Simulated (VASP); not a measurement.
Wanted: the native input for a VASP 6.6.1 run.

* Task: relaxation of cell and atoms
* Functional: PBE
* Potentials or basis: VASP PAW PBE potentials, release 64 (Si, P)
* Cutoff: 500 eV
* k mesh: 5 × 5 × 2
* Occupations: gaussian, width 0.2 eV
* Spin: no spin polarisation
* Dipole correction: no
* Further INCAR settings: ALGO = Normal; EDIFF = 1e-07; IBRION = 2; EDIFFG = -0.08; NSW = 36; ISIF = 3

The structure of Si2P lies in POSCAR:

```
Si2P
1.0
    3.0163994400      0.0000000000      0.0000000000
    0.0000000000      3.0163994400      0.0000000000
    0.0000000000      0.0000000000     10.7417606500
Si P
4 2
Direct
    0.0000000000      0.0000000000      0.8151770200
    0.0000000000      0.0000000000      0.1848229800
    0.0000000000      0.0000000000      0.5000000000
    0.5000000000      0.5000000000      0.0000000000
    0.5000000000      0.5000000000      0.3363732700
    0.5000000000      0.5000000000      0.6636267300
```

The cell was generated, and may not be a known phase.

The input as run:

INCAR

```
PREC = Accurate
ENCUT = 500
EDIFF = 1E-7
ISMEAR = 0
SIGMA = 0.2
LREAL = False
LASPH = True
NELM = 120
ALGO = Normal
ISIF = 3
LWAVE = False
LCHARG = False
GGA = PE
IBRION = 2
NSW = 36
EDIFFG = -0.08
GGA_COMPAT = False
NELMIN = 4
```

KPOINTS

```
Automatic mesh
0
Gamma
  5 5 2
```

Potentials or basis: VASP PAW PBE potentials, release 64 (Si, P).

The run is started by

```console
$ cat potpaw_PBE.64/Si/POTCAR potpaw_PBE.64/P/POTCAR > POTCAR
$ mpirun -np 1 vasp_std > vasp.out
```

Results of the run:

The relaxed volume is 14.53 Å³/atom and the relaxed cell is a = 2.866 Å, b = 2.866 Å, c = 10.616 Å, α = 90.00°, β = 90.00°, γ = 90.00°. The space group after relaxing (to 0.1 Å) is P4/mmm (No. 123). The energy gained by relaxing is 76.6 meV/atom. The ionic steps are 10. The pressure after relaxing is -0.1 GPa and the largest force after relaxing is 0.017 eV/Å.

Caveat: the k points lie up to 0.44 Å⁻¹ apart in the final cell; the highest band isn't always empty, so the run may have too few bands.

It took 2.6 min on 1 thread of Intel(R) Xeon(R) Processor (Emerald Rapids), on a shared host, peak memory 0.21 GiB.

A second look at the settings:

There is a warning in the output of the VASP run above:

```
Your highest band is occupied at some k-points! Unless you are
performing a calculation for an insulator or semiconductor, without
unoccupied bands, you have included TOO FEW BANDS!! Please increase
the parameter NBANDS in file INCAR to ensure that the highest band
is unoccupied at all k-points. It is always recommended to include
a few unoccupied bands to accelerate the convergence of
molecular-dynamics runs (even for insulators or semiconductors),
since the presence of unoccupied bands improves wavefunction
prediction and helps to suppress 'band-crossings'.
```

With 17 bands the highest one wasn't always empty. A run without an empty band can't tell whether further states should be occupied, and if they should, its results are off.

The run was repeated with this line in the INCAR, and nothing else changed:

```
NBANDS = 24
```

The warning no longer appears.

|  | first run | second run |
| --- | --- | --- |
| energy per atom, σ → 0 (eV) | -4.8825 | -4.8997 |
| relaxed volume per atom (Å³) | 14.53 | 14.27 |
| relaxed length of the first cell vector (Å) | 2.866 | 2.853 |
| relaxed length of the third cell vector (Å) | 10.616 | 10.522 |

With the change the energy per atom falls by 0.0172 eV and the relaxed volume per atom shrinks by 0.26 Å³ (1.8 %). A relaxation stops anywhere within its force threshold, so in a soft cell part of that change may come from there. As far as this setting goes, the second run's values are the better ones. But the second run ends far from its input cell, whose plane waves it kept, so it should be relaxed again from there. The other settings and the input cell are as before, and weren't tested.

Both runs used VASP 6.6.1, the later one in a build with local bug fixes that don't change this comparison. The second took 87 s on one core of an Intel Xeon 6975P-C, on a shared host.
